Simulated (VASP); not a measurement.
Si5C:

```
Si C
1.0
     2.75581    0.00000    0.00000
     0.00000    2.75581    0.00000
     0.00000    0.00000   11.69192
Si C
5 1
Direct
  0.50000 0.50000 0.16667
  0.00000 0.00000 0.33333
  0.50000 0.50000 0.50000
  0.00000 0.00000 0.66667
  0.50000 0.50000 0.83333
  0.00000 0.00000 0.00000
```

- Program: VASP 6.6.1
- Task: relaxation of cell and atoms
- Functional: PBE
- Potentials or basis: VASP PAW PBE potentials, release 64 (Si, C)
- Cutoff: 600 eV
- k mesh: 6 × 6 × 2
- Occupations: gaussian, width 0.1 eV
- Spin: no spin polarisation

At the start: pressure -8.7 GPa; volume 14.80 Å³/atom.

Problem. How do energy, volume and symmetry change on relaxing?

Solution. Over 16 steps the energy falls by 373.1 meV/atom and the volume is 12.56 Å³/atom (-15.1 %); space group P4/mmm (No. 123, to 0.1 Å) before and after.

The path:
```
step  energy change (eV)  largest force (eV/Å)  pressure (GPa)  volume (Å³)
   1              0.0000                1.2213           -8.70        88.79
   2             -0.6208                1.3971           -0.93        78.84
   3             -0.7325                1.6828            4.71        74.29
   4             -1.2795                1.8276            5.03        72.66
   5             -1.5812                2.2265           19.20        66.88
   6             -1.6293                1.4558            7.98        70.66
   7             -1.8287                1.0293           11.41        69.15
   8             -1.9071                0.6523           14.03        68.04
   9             -1.9450                2.0469            3.63        74.80
  10             -2.0682                1.0532            8.19        71.42
  11             -2.2259                0.2786           -2.16        76.92
  12             -2.2362                0.1194           -0.37        75.76
  13             -2.2361                0.1130           -0.49        75.85
  14             -2.2377                0.0738           -0.25        75.63
  15             -2.2380                0.0520           -0.11        75.51
  16             -2.2384                0.0398            0.15        75.37
```

Final structure:
```
Si C
1.0
     2.85801    0.00000    0.00000
     0.00000    2.85801    0.00000
     0.00000    0.00000    9.22707
Si C
5 1
Direct
  0.50000 0.50000 0.12763
  0.00000 0.00000 0.32254
  0.50000 0.50000 0.50000
  0.00000 0.00000 0.67746
  0.50000 0.50000 0.87237
  0.00000 0.00000 0.00000
```

Caveat: the k points lie up to 0.37 Å⁻¹ apart in the final cell; the volume moved by over 15 % at a fixed basis, so the end points are rough; the highest band isn't always empty, so the run may have too few bands.

The PBE cell relaxation behind this (6 atoms in its input) took 5.5 min of wall time on one MPI rank of Intel Xeon Platinum 8375C (Ice Lake). Launch command: `mpirun -np 1 vasp_std > vasp.out`. The host was shared with other jobs.

Follow-up:

There is a warning in the output of the VASP run above:

```
Your highest band is occupied at some k-points! Unless you are
performing a calculation for an insulator or semiconductor, without
unoccupied bands, you have included TOO FEW BANDS!! Please increase
the parameter NBANDS in file INCAR to ensure that the highest band
is unoccupied at all k-points. It is always recommended to include
a few unoccupied bands to accelerate the convergence of
molecular-dynamics runs (even for insulators or semiconductors),
since the presence of unoccupied bands improves wavefunction
prediction and helps to suppress 'band-crossings'.
```

With 16 bands the highest one wasn't always empty. A run without an empty band can't tell whether further states should be occupied, and if they should, its results are off.

The run was repeated with this line in the INCAR, and nothing else changed:

```
NBANDS = 23
```

The warning no longer appears.

|  | first run | second run |
| --- | --- | --- |
| energy per atom, σ → 0 (eV) | -5.1241 | -5.1272 |
| relaxed volume per atom (Å³) | 12.56 | 12.54 |
| relaxed length of the first cell vector (Å) | 2.858 | 2.855 |
| relaxed length of the third cell vector (Å) | 9.227 | 9.229 |

With the change the energy per atom falls by 0.0031 eV. As far as this setting goes, the second run's values are the better ones. But the second run ends far from its input cell, whose plane waves it kept, so it should be relaxed again from there. The other settings and the input cell are as before, and weren't tested.

Both runs used VASP 6.6.1, the later one in a build with local bug fixes that don't change this comparison. The second took 7.1 min on one core of an Intel Xeon Platinum 8375C, on a shared host.
